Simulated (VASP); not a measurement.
Crystal: ScS.

```
Sc S
1.0
    -0.07226    5.21829    5.22201
     5.15509   -0.04302    5.19277
     2.57165    2.58863   -0.01562
Sc S
4 4
Direct
  0.25158 0.25513 0.49352
  0.24191 0.76003 0.49716
  0.76040 0.25016 0.50209
  0.74080 0.74845 0.54306
  0.99854 0.01456 0.98526
  0.00060 0.47135 0.01897
  0.49682 0.00323 0.00205
  0.50685 0.51084 0.97203
```

The cell was built by a generator and needn't be a form met in nature.

```yaml
Program: VASP 6.6.1
Task: relaxation of cell and atoms
Functional: PBE
Potentials_or_basis: VASP PAW PBE potentials, release 64 (Sc_sv, S)
Cutoff: 520 eV
k_mesh: 7 × 7 × 7
Occupations: gaussian, width 0.15 eV
Spin: no spin polarisation
```

At the start: pressure 2.2 GPa; volume 17.67 Å³/atom.

Question: How do energy, volume and symmetry change on relaxing?

Answer: Over 17 steps the energy falls by 50.8 meV/atom and the volume is 17.81 Å³/atom (+0.8 %); space group Fm-3m (No. 225, to 0.05 Å).

The path:
```csv
step,energy change (eV),largest force (eV/Å),pressure (GPa),volume (Å³)
1,0.0000,2.1381,2.19,141.34
2,-0.2939,0.7371,-2.25,146.32
3,-0.3008,0.5407,-2.90,147.25
4,-0.3812,0.2904,0.68,141.61
5,-0.3823,0.2673,0.29,142.17
6,-0.3948,0.1941,0.12,142.35
7,-0.3992,0.1343,0.00,142.50
8,-0.3994,0.1311,-0.03,142.53
9,-0.4039,0.0873,-0.04,142.52
10,-0.4040,0.0916,-0.03,142.51
11,-0.4040,0.0938,-0.03,142.51
12,-0.4050,0.0558,0.00,142.41
13,-0.4049,0.0817,0.21,142.17
14,-0.4054,0.0346,0.15,142.30
15,-0.4056,0.0329,-0.16,142.71
16,-0.4057,0.0323,-0.10,142.60
17,-0.4060,0.0198,-0.04,142.52
```

Final structure:
```yaml
crystal:
  lattice:
    - [-0.00353, 5.22420, 5.22332]
    - [5.22278, -0.00272, 5.22296]
    - [2.60992, 2.61054, -0.00003]
  atoms:
    - { symbol: Sc, position: [0.25084, 0.25000, 0.50352] }
    - { symbol: Sc, position: [0.24841, 0.75314, 0.50126] }
    - { symbol: Sc, position: [0.74909, 0.25076, 0.50257] }
    - { symbol: Sc, position: [0.75043, 0.75289, 0.49979] }
    - { symbol: S, position: [0.99940, 0.00250, 0.00105] }
    - { symbol: S, position: [0.00007, 0.50071, 0.00255] }
    - { symbol: S, position: [0.49995, 0.00120, 0.00262] }
    - { symbol: S, position: [0.49932, 0.50254, 0.00078] }
```

Timing: the PBE cell relaxation behind this (8 atoms in its input) took 37 min of wall time on 4 MPI ranks of Intel Xeon Platinum 8175M (Skylake/Cascade Lake). Command: `mpirun -np 4 vasp_std > vasp.out`. The host was shared, so the time is rough.

A second look at the settings:

There is a warning in the output of the VASP run above:

```
You have a (more or less) 'small supercell' and for smaller cells
it is recommended to use the reciprocal-space projection scheme!
The real-space optimization is not efficient for small cells and it
is also less accurate ...
Therefore, set LREAL=.FALSE. in the INCAR file.
```

LREAL = Auto evaluates the projectors on a real-space grid. That approximation is meant to save time in large cells, and LREAL = .FALSE. avoids its error.

So the calculation was run again with this line in the INCAR, all else as before:

```
LREAL = .FALSE.
```

The warning no longer appears.

|  | first run | second run |
| --- | --- | --- |
| relaxed volume per atom (Å³) | 17.81 | 17.82 |

Here the values hardly move, which could only be known by checking.

Both runs used VASP 6.6.1, the later one in a build with local bug fixes. The second took 42 min on one core of an Intel Xeon 6975P-C, on a shared host.
